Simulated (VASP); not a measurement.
# MgB2 in VASP: notebook, part 2 of 2

VASP 6.6.1.

### 3 Single point, PBEsol

This run uses another cell than the first one, of 9.68 Å³/atom.

Input file INCAR:

```
SYSTEM = MgB2
ALGO = Normal ; EDIFF = 1E-6
ENCUT = 600 ; GGA = PS
GGA_COMPAT = .False. ; ISIF = 2
ISMEAR = 0 ; LASPH = .True.
LCHARG = .False. ; LREAL = .False.
LWAVE = .False. ; NBANDS = 15
NELM = 120 ; PREC = Accurate
SIGMA = 0.1
```

Input file KPOINTS:

```
k-points
0
Gamma
  6 6 6
  0 0 0
```

Input file POSCAR:

```
MgB2
1.0
    3.0850007055      0.0000000000      0.0000000000
   -1.5425003528      2.6716889817      0.0000000000
    0.0000000000      0.0000000000      3.5230000000
Mg B
1 2
Direct
    0.0000000000      0.0000000000      0.0000000000
    0.3333333333      0.6666666667      0.5000000000
    0.6666666667      0.3333333333      0.5000000000
```

Potentials or basis: VASP PAW PBE potentials, release 64 (Mg_sv, B).

Run with:

```bash
> cat potpaw_PBE.64/Mg_sv/POTCAR potpaw_PBE.64/B/POTCAR > POTCAR
> mpirun -np 1 vasp_std > vasp.out
```

OUTCAR:

```text
SYSTEM = MgB2
   EDIFF = 1E-6
   ENCUT = 600
   GGA = PS
   ISIF = 2
   ISMEAR = 0
   LASPH = .True.
   LREAL = .False.
   NELM = 120
   PREC = Accurate

 ion  position               nearest neighbor table
   1  0.000  0.000  0.000-
   2  0.333  0.667  0.500-   3 1.78   3 1.78   3 1.78
   3  0.667  0.333  0.500-   2 1.78   2 1.78   2 1.78

  LATTYP: Found a hexagonal cell.
 ALAT       =     3.0850007055
 C/A-ratio  =     1.1419770484

  Lattice vectors:

 A1 = (   3.0850007055,   0.0000000000,   0.0000000000)
 A2 = (  -1.5425003528,   2.6716889817,   0.0000000000)
 A3 = (   0.0000000000,   0.0000000000,   3.5230000000)

Analysis of symmetry for initial positions (statically):
=====================================================================
 Subroutine PRICEL returns:
 Original cell was already a primitive cell.

 Routine SETGRP: Setting up the symmetry group for a
 hexagonal supercell.

 Subroutine GETGRP returns: Found 24 space group operations
 (whereof 24 operations were pure point group operations)
 out of a pool of 24 trial point group operations.

The static configuration has the point symmetry D_6h.

Analysis of symmetry for dynamics (positions and initial velocities):
=====================================================================
 Subroutine PRICEL returns:
 Original cell was already a primitive cell.

 Routine SETGRP: Setting up the symmetry group for a
 hexagonal supercell.

 Subroutine GETGRP returns: Found 24 space group operations
 (whereof 24 operations were pure point group operations)
 out of a pool of 24 trial point group operations.

The dynamic configuration has the point symmetry D_6h.

 Subroutine INISYM returns: Found 24 space group operations
 (whereof 24 operations are pure point group operations),
 and found     1 'primitive' translations

----------------------------------------------------------------------------------------

                                     Primitive cell

  volume of cell :      29.0371

  direct lattice vectors                    reciprocal lattice vectors
     3.085000706  0.000000000  0.000000000     0.324149034  0.187147532  0.000000000
    -1.542500353  2.671688982  0.000000000     0.000000000  0.374295065  0.000000000
     0.000000000  0.000000000  3.523000000     0.000000000  0.000000000  0.283848992

  length of vectors
     3.085000706  3.085000706  3.523000000     0.374295065  0.374295065  0.283848992

  position of ions in fractional coordinates (direct lattice)
     0.000000000  0.000000000  0.000000000
     0.333333333  0.666666667  0.500000000
     0.666666667  0.333333333  0.500000000

  ion indices of the primitive-cell ions
   primitive index   ion index
                 1           1
                 2           2
                 3           3

----------------------------------------------------------------------------------------

 KPOINTS: k-points

Automatic generation of k-mesh.
[... 28 lines left out ...]
  0.333333  0.166667  0.000000     12.000000
[... 16 lines left out ...]
  0.166667  0.000000  0.500000      6.000000
  0.333333  0.000000  0.500000      6.000000
 [... further k-points ...]
   k-points           NKPTS =     28   k-points in BZ     NKDIM =     28   number of bands    NBANDS=     15
   number of dos      NEDOS =    301   number of ions     NIONS =      3
   total plane-waves  NPLWV =  21952
   dimension x,y,z NGX =    28 NGY =   28 NGZ =   28
   dimension x,y,z NGXF=    56 NGYF=   56 NGZF=   56
   ions per type =               1   2
   NGX,Y,Z   is equivalent  to a cutoff of  15.09, 15.09, 13.21 a.u.
   NGXF,Y,Z  is equivalent  to a cutoff of  30.18, 30.18, 26.43 a.u.
 SYSTEM =  MgB2
   PREC   = accura    normal or accurate (medium, high low for compatibility)
   ISTART =      0    job   : 0-new  1-cont  2-samecut
   ICHARG =      2    charge: 1-file 2-atom 10-const
   ISPIN  =      1    spin polarized calculation?
   LNONCOLLINEAR =      F non collinear calculations
   LSORBIT =      F    spin-orbit coupling
   LASPH  =      T    aspherical Exc in radial PAW
   ENCUT  =  600.0 eV  44.10 Ry    6.64 a.u.   6.16  6.16  7.04*2*pi/ulx,y,z
   NELM   =    120;   NELMIN=  2; NELMDL= -5     # of ELM steps
   EDIFF  = 0.1E-05   stopping-criterion for ELM
   LREAL  =      F    real-space projection
   EDIFFG = 0.1E-04   stopping-criterion for IOM
   NSW    =      0    number of steps for IOM
   IBRION =     -1    ionic relax: 0-MD 1-quasi-New 2-CG
   NFREE  =      0    steps in history (QN), initial steepest desc. (CG)
   ISIF   =      2    stress and relaxation
   ISYM   =      2    0-nonsym 1-usesym 2-fastsym
   POTIM  = 0.5000    time-step for ionic-motion
   TEBEG  =    0.0;   TEEND  =   0.0 temperature during run
   PSTRESS=    0.0 pullay stress
   NELECT =      16.0000    total number of electrons
   NUPDOWN=      -1.0000    fix difference up-down
   EMIN   =  10.00;   EMAX   =-10.00  energy-range for DOS
   EFERMI =   0.00;   METHOD = LEGACY
   ISMEAR =     0;   SIGMA  =   0.10  broadening in eV -4-tet -1-fermi 0-gaus
   EFERMI_NEDOS =   21; number of points for ismear=-14 and -15
   IALGO  =     38    algorithm
   IMIX   =      4    mixing-type and parameters
     AMIX     =   0.40;   BMIX     =  1.00
     AMIX_MAG =   1.60;   BMIX_MAG =  1.00
  volume/ion in A,a.u.               =       9.68        65.32
  Fermi-wavevector in a.u.,A,eV,Ry     =   1.342137  2.536271 24.508610  1.801332
  Thomas-Fermi vector in A             =   2.470315
   LORBIT       =      0    0 simple, 1 ext, 2 COOP (PROOUT), +10 PAW based schemes
   GGA     = PS    functional components
   LHFCALC =     F    Hartree Fock is set to
   AEXX    =    0.0000 exact exchange contribution
   IVDW    =     0    specifies the selected vdW correction
   LEPSILON=     F    determine dielectric tensor
   LRPA    =     F    only Hartree local field effects (RPA)
 non-spin polarized calculation
 Gauss-broadening in eV      SIGMA  =   0.10
  energy-cutoff  :      600.00
  volume of cell :       29.04
 maximum number of plane-waves:       986
 NGX is ok and might be reduce to    28
   NGX = 13   NGY = 13   NGZ = 15

 number of electron      16.0000007 magnetization

 Free energy of the ion-electron system (eV)
  ---------------------------------------------------
  ext. energy  EPLUGINS =         0.00000000
  ---------------------------------------------------
  free energy    TOTEN  =       -16.23115353 eV

  energy without entropy =      -16.22785572  energy(sigma->0) =      -16.22950463

 E-fermi :   5.1217     XC(G=0): -11.1816

 val. band max:        4.8779433556   @ k =   0.1667   0.0000   0.5000
 cond. band min:       5.1231248411   @ k =   0.3333   0.1667   0.0000
 fundamental gap:      0.2451814855
 Fermi energy:         5.1217270598

 k-point     1 :       0.0000    0.0000    0.0000
  band No.  band energies     occupation
      1     -69.7473      2.00000
      2     -36.6994      2.00000
      3     -36.6994      2.00000
      4     -36.6847      2.00000
      5      -7.3409      2.00000
      6       2.1120      2.00000
      7       5.4476      0.00000
      8       5.4476      0.00000
      9       6.6563      0.00000
     10      11.3379      0.00000
     11      11.3379      0.00000
     12      13.1560      0.00000
     13      14.9937      0.00000
     14      17.6199      0.00000
[... 401 lines left out ...]
      2     -36.7286      2.00000
      3     -36.7060      2.00000
      4     -36.6873      2.00000
      5      -4.3080      2.00000
      6      -0.2782      2.00000
      7       0.7432      2.00000
      8       3.6578      2.00000
      9       6.2913      0.00000
     10      10.9822      0.00000
     11      14.3174      0.00000
     12      14.3978      0.00000
     13      16.9127      0.00000
     14      17.5758      0.00000
     15      18.5373      0.00000

 [... further k-points ...]

------------------------ aborting loop because EDIFF is reached ----------------------------------------

  FORCE on cell =-STRESS in cart. coord.  units (eV):
  Direction    XX          YY          ZZ          XY          YZ          ZX
  --------------------------------------------------------------------------------------
  -------------------------------------------------------------------------------------
  Total       -0.4660899     -0.4660899     -0.7100528      0.0000000      0.0000000      0.0000000
  in kB      -25.7173630    -25.7173630    -39.1784637      0.0000000      0.0000000      0.0000000
  external PRESSURE =     -30.2043966 kB  Pullay stress =       0.0000000 kB

 VOLUME and BASIS-vectors are now :
 -----------------------------------------------------------------------------
  energy-cutoff  :      600.00
  volume of cell :       29.04
      direct lattice vectors                 reciprocal lattice vectors
     3.085000706  0.000000000  0.000000000     0.324149034  0.187147532  0.000000000
    -1.542500353  2.671688982  0.000000000     0.000000000  0.374295065  0.000000000
     0.000000000  0.000000000  3.523000000     0.000000000  0.000000000  0.283848992

 POSITION                                       TOTAL-FORCE (eV/Angst)
 -----------------------------------------------------------------------------------
      0.00000      0.00000      0.00000         0.000000      0.000000      0.000000
     -0.00000      1.78113      1.76150        -0.000000      0.000000      0.000000
      1.54250      0.89056      1.76150         0.000000      0.000000     -0.000000
 -----------------------------------------------------------------------------------
    total drift:                               -0.000000      0.000000      0.000000

  FREE ENERGIE OF THE ION-ELECTRON SYSTEM (eV)
  ---------------------------------------------------
  free  energy   TOTEN  =       -16.2311535336 eV

  energy  without entropy=      -16.2278557196  energy(sigma->0) =      -16.22950463
```

Wall time 9.7 s (1 thread of Intel Xeon Platinum 8488C (Sapphire Rapids), shared host); peak memory 0.15 GiB.

Results:

```yaml
Free_energy: -16.2312 eV
Pressure: -3.0 GPa
Band_gap_on_the_k_mesh: zero (bands 8 and 9 overlap by 3.83 eV)
```

Stress tensor (GPa, compression positive):
```
-2.57  0.00  0.00
 0.00 -2.57  0.00
 0.00  0.00 -3.92
```

Levels at points of the mesh, in eV from the Fermi level:
```
           k point  band 5  band 6  band 7  band 8  band 9  band 10  band 11  band 12
(0.00, 0.00, 0.00)  -12.46   -3.01    0.33    0.33    1.53     6.22     6.22     8.03
(0.50, 0.00, 0.00)   -8.56   -7.89   -2.22    0.14    2.99     3.75     5.20     7.01
(0.00, 0.00, 0.50)  -11.16   -7.53    0.71    0.71    6.55     6.55     7.86     9.83
(0.50, 0.00, 0.50)   -7.58   -6.96   -3.66   -1.92   -1.41     5.62     8.66     8.75
```

Caveat: the k points lie up to 0.39 Å⁻¹ apart, too coarse for converged energies and pressures of a metal; the cutoff is under 1.25 times the usual one of these potentials, so pressure, stress and relaxed cells hold a basis-set (Pulay) error; the PAW data sets were made with another functional, which shifts forces and pressure a little.

### 4 Single point, PBEsol

This run uses another cell than the first one, of 9.68 Å³/atom.

INCAR: that of step 3 with these lines changed.

```diff
@@ -2,3 +2,3 @@
 ALGO = Normal ; EDIFF = 1E-6
-ENCUT = 600 ; GGA = PS
+ENCUT = 750 ; GGA = PS
 GGA_COMPAT = .False. ; ISIF = 2
```

KPOINTS is that of step 3.

POSCAR is that of step 3.

Run with:

```bash
> cat potpaw_PBE.64/Mg_sv/POTCAR potpaw_PBE.64/B/POTCAR > POTCAR
> mpirun -np 1 vasp_std > vasp.out
```

It took 14 s on 1 thread of Intel Xeon Platinum 8488C (Sapphire Rapids), shared host; peak memory 0.16 GiB.

Results (log left out):

```
Free energy            : -16.2210 eV
Pressure               : -3.2 GPa
Band gap on the k mesh : zero (bands 8 and 9 overlap by 3.83 eV)
```

Stress tensor (GPa, compression positive):
```
-2.75  0.00  0.00
 0.00 -2.75  0.00
 0.00  0.00 -4.12
```

Levels at points of the mesh, in eV from the Fermi level:
| k point | band 5 | band 6 | band 7 | band 8 | band 9 | band 10 | band 11 | band 12 |
| --- | --- | --- | --- | --- | --- | --- | --- | --- |
| (0.00, 0.00, 0.00) | -12.46 | -3.01 | 0.33 | 0.33 | 1.53 | 6.22 | 6.22 | 8.03 |
| (0.50, 0.00, 0.00) | -8.56 | -7.89 | -2.22 | 0.14 | 2.99 | 3.75 | 5.20 | 7.00 |
| (0.00, 0.00, 0.50) | -11.16 | -7.53 | 0.71 | 0.71 | 6.55 | 6.55 | 7.86 | 9.83 |
| (0.50, 0.00, 0.50) | -7.58 | -6.96 | -3.66 | -1.92 | -1.41 | 5.62 | 8.64 | 8.75 |

Caveat: the k points lie up to 0.39 Å⁻¹ apart, too coarse for converged energies and pressures of a metal; the PAW data sets were made with another functional, which shifts forces and pressure a little.

### 5 Single point, PBEsol (one atom moved)

Input file INCAR:

```
  PREC = Accurate
  ENCUT = 520
  EDIFF = 1E-7
  ISMEAR = 0
  SIGMA = 0.1
  LREAL = False
  LASPH = True
  NELM = 100
  ALGO = Normal
  ISIF = 2
  LWAVE = False
  LCHARG = True
  GGA = PS
  LELF = True
  LVHAR = True
  NBANDS = 11
```

Input file KPOINTS:

```
Automatic mesh
0
Gamma
  15 15 10
```

POSCAR: that of step 4 with these lines changed.

```diff
@@ -10,2 +10,2 @@
     0.3333333333      0.6666666667      0.5000000000
-    0.6666666667      0.3333333333      0.5000000000
+    0.6363191640      0.3106285947      0.4910843032
```

Potentials or basis: VASP PAW PBE potentials, release 64 (Mg, B).

Run with:

```bash
> cat potpaw_PBE.64/Mg/POTCAR potpaw_PBE.64/B/POTCAR > POTCAR
> mpirun -np 1 vasp_std > vasp.out
```

Run time: 1.9 min. Hardware: 1 thread of Intel Xeon Platinum 8488C (Sapphire Rapids), shared host; peak memory 0.47 GiB.

It converged, with:

- Free energy: -16.1893 eV
- Pressure: -2.6 GPa
- Largest force: 0.685 eV/Å
- Band gap on the k mesh: zero (bands 4 and 5 overlap by 3.39 eV)

Forces in eV/Å, atoms in the order of the input:
```
Mg  -0.150 -0.140 -0.106
B   -0.173 -0.357 -0.239
B    0.323  0.496  0.344
```

Stress tensor (GPa, compression positive):
```
-4.02 -0.55  0.13
-0.55 -1.81  0.10
 0.13  0.10 -1.85
```

Levels at points of the mesh, in eV from the Fermi level:
| k point | band 2 | band 3 | band 4 | band 5 | band 6 | band 7 |
| --- | --- | --- | --- | --- | --- | --- |
| (0.00, 0.00, 0.00) | -2.90 | -0.08 | 0.94 | 1.68 | 5.67 | 6.95 |
| (0.00, 0.00, 0.50) | -7.40 | 0.27 | 1.37 | 5.96 | 7.34 | 7.99 |

Caveat: the cell differs from its parent crystal (one atom moved); the PAW data sets were made with another functional, which shifts forces and pressure a little.

### 6 The runs side by side

```tsv
task	potentials or basis	cell	k mesh	cutoff (eV)	mended	gap on the mesh (eV)	pressure (GPa)
relaxation of shape and atoms at fixed volume	VASP PAW PBE potentials, release 64 (Mg, B)	relaxed from a = 3.150, b = 3.150, c = 3.639 Å, angles 90.0, 90.0, 120.0°, 3 atoms, atomic positions A	18 × 18 × 12	600	-	none	-11.9
single point	VASP PAW PBE potentials, release 64 (Mg_sv, B)	a = 3.085, b = 3.085, c = 3.523 Å, angles 90.0, 90.0, 120.0°, 3 atoms, atomic positions A	6 × 6 × 6	600	-	none	-3.0
single point	VASP PAW PBE potentials, release 64 (Mg_sv, B)	a = 3.085, b = 3.085, c = 3.523 Å, angles 90.0, 90.0, 120.0°, 3 atoms, atomic positions A	6 × 6 × 6	750	yes	none	-3.2
single point	VASP PAW PBE potentials, release 64 (Mg, B)	a = 3.085, b = 3.085, c = 3.523 Å, angles 90.0, 90.0, 120.0°, 3 atoms, atomic positions B	15 × 15 × 10	520	-	none	-2.6
```

Alike in all rows: level PBEsol; no spin polarisation; smearing gaussian 0.1 eV.

Caveats: some runs use coarse meshes; the PAW data sets were made with another functional, which shifts forces and pressure a little; the cutoff is under 1.25 times the usual one of these potentials, so pressure, stress and relaxed cells hold a basis-set (Pulay) error (at least some runs).

Total energies depend on the potentials used, so only differences within one code and one set of settings carry meaning.

The «fundamental gap» in VASP's log is the distance between the sampled levels on either side of the Fermi energy, which even a metal has on a finite mesh.

Follow-up:

There is a fault in the input of one of the VASP runs behind these results (MgB2, PBEsol, 6×6×6 mesh, Mg_sv). ENCUT = 600 eV leaves little margin over the default cutoff (ENMAX) of the Mg_sv potential. An incomplete basis shows most in the stress, where it acts as a false pressure (Pulay stress), and so also in a relaxed cell. The usual choice for stresses is about 1.3 times the largest ENMAX.

So the calculation was run again with this line in the INCAR, and nothing else changed:

```
ENCUT = 650
```

|  | first run | second run |
| --- | --- | --- |
| pressure (GPa) | -3.02 | -3.20 |

Here the changes are small in absolute terms, which could only be known by checking.

Both runs used VASP 6.6.1, the later one in a build with local bug fixes that don't change this comparison. The second took 9.8 s on one core of an Intel Xeon Platinum 8375C, on a shared host.
